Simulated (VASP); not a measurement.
The system is HfIn2Se5.

```xyz
8
Lattice="4.0230 -0.0465 -0.0535 -2.0518 3.4472 0.0297 -0.2379 0.0152 17.7209" Properties=species:S:1:pos:R:3 pbc="T T T"
Hf    0.0243    0.1047    0.0080
In    1.8478    1.1200   10.9919
In   -0.1435    2.3008    6.7631
Se    1.7374    3.3377   12.3001
Se    1.8899    1.1872    8.4683
Se    1.8633    3.3722    5.3246
Se   -0.0161    2.2427    1.5487
Se    1.8024    1.0730   16.2066
```

The cell was built by a generator and needn't be a form met in nature.

- Program: VASP 6.6.1
- Task: relaxation of cell and atoms
- Functional: PBE
- Potentials or basis: VASP PAW PBE potentials, release 64 (Hf_pv, In_d, Se)
- Cutoff: 520 eV
- k mesh: 5 × 5 × 1
- Occupations: gaussian, width 0.05 eV
- Spin: no spin polarisation

At the start: pressure -0.8 GPa; volume 30.50 Å³/atom.

Q: How do energy, volume and symmetry change on relaxing?

A: Over 18 steps the energy falls by 13.1 meV/atom and the volume is 30.14 Å³/atom (-1.2 %); space group P1 (No. 1, to 0.05 Å).

The path:
| step | energy change (eV) | largest force (eV/Å) | pressure (GPa) | volume (Å³) |
| --- | --- | --- | --- | --- |
| 1 | 0.0000 | 0.5495 | -0.80 | 244.02 |
| 2 | -0.0625 | 0.3197 | 0.60 | 238.65 |
| 3 | -0.0627 | 0.3099 | 0.66 | 238.31 |
| 4 | -0.0869 | 0.1622 | 0.09 | 240.91 |
| 5 | -0.0880 | 0.2151 | -0.20 | 241.97 |
| 6 | -0.0962 | 0.1488 | -0.10 | 241.59 |
| 7 | -0.0970 | 0.1447 | -0.05 | 241.43 |
| 8 | -0.1004 | 0.0874 | 0.10 | 241.00 |
| 9 | -0.1012 | 0.0999 | 0.14 | 240.73 |
| 10 | -0.1031 | 0.0743 | -0.21 | 241.70 |
| 11 | -0.1030 | 0.0848 | -0.07 | 241.59 |
| 12 | -0.1030 | 0.0763 | -0.09 | 241.64 |
| 13 | -0.1040 | 0.0404 | -0.06 | 241.30 |
| 14 | -0.1042 | 0.0648 | 0.03 | 241.02 |
| 15 | -0.1049 | 0.0395 | 0.07 | 241.06 |
| 16 | -0.1050 | 0.0323 | 0.06 | 241.08 |
| 17 | -0.1050 | 0.0523 | 0.04 | 241.12 |
| 18 | -0.1051 | 0.0284 | 0.04 | 241.10 |

Final structure:
```
CELL_PARAMETERS angstrom
3.97361 -0.00084 -0.00935
-1.98688 3.43638 -0.00415
-0.03969 -0.04384 17.65896
ATOMIC_POSITIONS crystal
Hf 0.00794 0.00043 0.00171
In 0.65325 0.32067 0.62215
In 0.32893 0.67253 0.38089
Se 0.98979 0.99111 0.69635
Se 0.66252 0.33524 0.47789
Se 0.99250 0.00205 0.30252
Se 0.34305 0.66887 0.08472
Se 0.67127 0.33198 0.91731
```

Timing: the PBE cell relaxation behind this (8 atoms in its input) took 6 min of wall time on one MPI rank of Intel Xeon 6975P-C (Granite Rapids). Command: `mpirun -np 1 vasp_std > vasp.out`. The host was shared with other jobs, which can slow a run.

Follow-up:

There is a warning in the output of the VASP run above:

```
You have a (more or less) 'small supercell' and for smaller cells
it is recommended to use the reciprocal-space projection scheme!
The real-space optimization is not efficient for small cells and it
is also less accurate ...
Therefore, set LREAL=.FALSE. in the INCAR file.
```

LREAL = Auto evaluates the projectors on a real-space grid. That approximation is meant to save time in large cells, and LREAL = .FALSE. avoids its error.

So the calculation was run again with this line in the INCAR, all else as before:

```
LREAL = .FALSE.
```

The warning no longer appears.

|  | first run | second run |
| --- | --- | --- |
| relaxed volume per atom (Å³) | 30.14 | 30.19 |

Here the values hardly move, which could only be known by checking.

Both runs used VASP 6.6.1, the later one in a build with local bug fixes. The second took 12 min on one core of an Intel Xeon 6975P-C, on a shared host.
